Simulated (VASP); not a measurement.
Wanted: the native input for a VASP 6.6.1 run.

- Task: relaxation of cell and atoms
- Functional: PBE
- Potentials or basis: VASP PAW PBE potentials, release 64 (Fe)
- Cutoff: 600 eV
- k mesh: 9 × 9 × 2
- Occupations: gaussian, width 0.1 eV
- Spin: no spin polarisation
- Dipole correction: no
- Further INCAR settings: ALGO = Normal; EDIFF = 1e-06; IBRION = 2; EDIFFG = -0.04; NSW = 90; ISIF = 3

The structure of Fe lies in POSCAR:

```
Fe
1.0
    2.7785376220      0.0000000000      0.0000000000
   -1.3892688110      2.4062841661      0.0000000000
    0.0000000000      0.0000000000      7.5675618161
Fe
4
Direct
    0.0000000000      0.0000000000      0.2500000000
    0.0000000000      0.0000000000      0.7500000000
    0.3333333333      0.6666666667      0.7500000000
    0.6666666667      0.3333333333      0.2500000000
```

The input as run:

INCAR

```
SYSTEM = Fe
PREC     = Accurate       ! precision mode
ENCUT    = 600            ! plane-wave cutoff, eV
EDIFF    = 1E-6           ! SCF threshold, eV
ISMEAR   = 0              ! smearing method
SIGMA    = 0.1            ! smearing width, eV
LREAL    = .False.        ! projectors in reciprocal space
LASPH    = .True.         ! aspherical terms in the spheres
NELM     = 100            ! most SCF steps
ALGO     = Normal         ! electronic algorithm
ISIF     = 3              ! what is computed and relaxed
LWAVE    = .False.        ! write WAVECAR
LCHARG   = .False.        ! write CHGCAR
GGA      = PE             ! functional
IBRION   = 2              ! ionic algorithm
NSW      = 90             ! ionic steps
EDIFFG   = -0.04          ! ionic threshold
```

KPOINTS

```
Automatic mesh
0
Gamma
  9 9 2
  0 0 0
```

Potentials or basis: VASP PAW PBE potentials, release 64 (Fe).

Launch:

```console
$ cat potpaw_PBE.64/Fe/POTCAR > POTCAR
$ mpirun -np 1 vasp_std > vasp.out
```

Results of the run:

```json
{"Relaxed volume": "12.70 Å³/atom", "Relaxed cell": "a = 3.709 Å, b = 3.709 Å, c = 4.264 Å, α = 90.00°, β = 90.00°, γ = 120.00°", "Space group after relaxing (to 0.05 Å)": "P6_3/mmc (No. 194)", "Energy gained by relaxing": "4899.9 meV/atom", "Ionic steps": "18", "Pressure after relaxing": "0.0 GPa"}
```

Caveat: the k points lie up to 0.74 Å⁻¹ apart in the final cell; the run has no spin polarisation.

Run time: 5.3 min on 1 thread of Intel(R) Xeon(R) 6975P-C (Granite Rapids), with other jobs on the host, peak memory 0.18 GiB.

A second look at the settings:

There is a warning in the output of the VASP run above:

```
Your highest band is occupied at some k-points! Unless you are
performing a calculation for an insulator or semiconductor, without
unoccupied bands, you have included TOO FEW BANDS!! Please increase
the parameter NBANDS in file INCAR to ensure that the highest band
is unoccupied at all k-points. It is always recommended to include
a few unoccupied bands to accelerate the convergence of
molecular-dynamics runs (even for insulators or semiconductors),
since the presence of unoccupied bands improves wavefunction
prediction and helps to suppress 'band-crossings'.
```

With 20 bands the highest one wasn't always empty. A run without an empty band can't tell whether further states should be occupied, and if they should, its results are off.

So the calculation was run again with this line in the INCAR, all else as before:

```
NBANDS = 28
```

The warning no longer appears.

|  | first run | second run |
| --- | --- | --- |
| relaxed volume per atom (Å³) | 12.70 | 12.70 |
| relaxed length of the first cell vector (Å) | 3.709 | 3.708 |
| relaxed length of the third cell vector (Å) | 4.264 | 4.267 |

Here the values hardly move, which could only be known by checking.

Both runs used VASP 6.6.1, the later one in a build with local bug fixes. The second took 5.8 min on one core of an Intel Xeon 6975P-C, on a shared host.
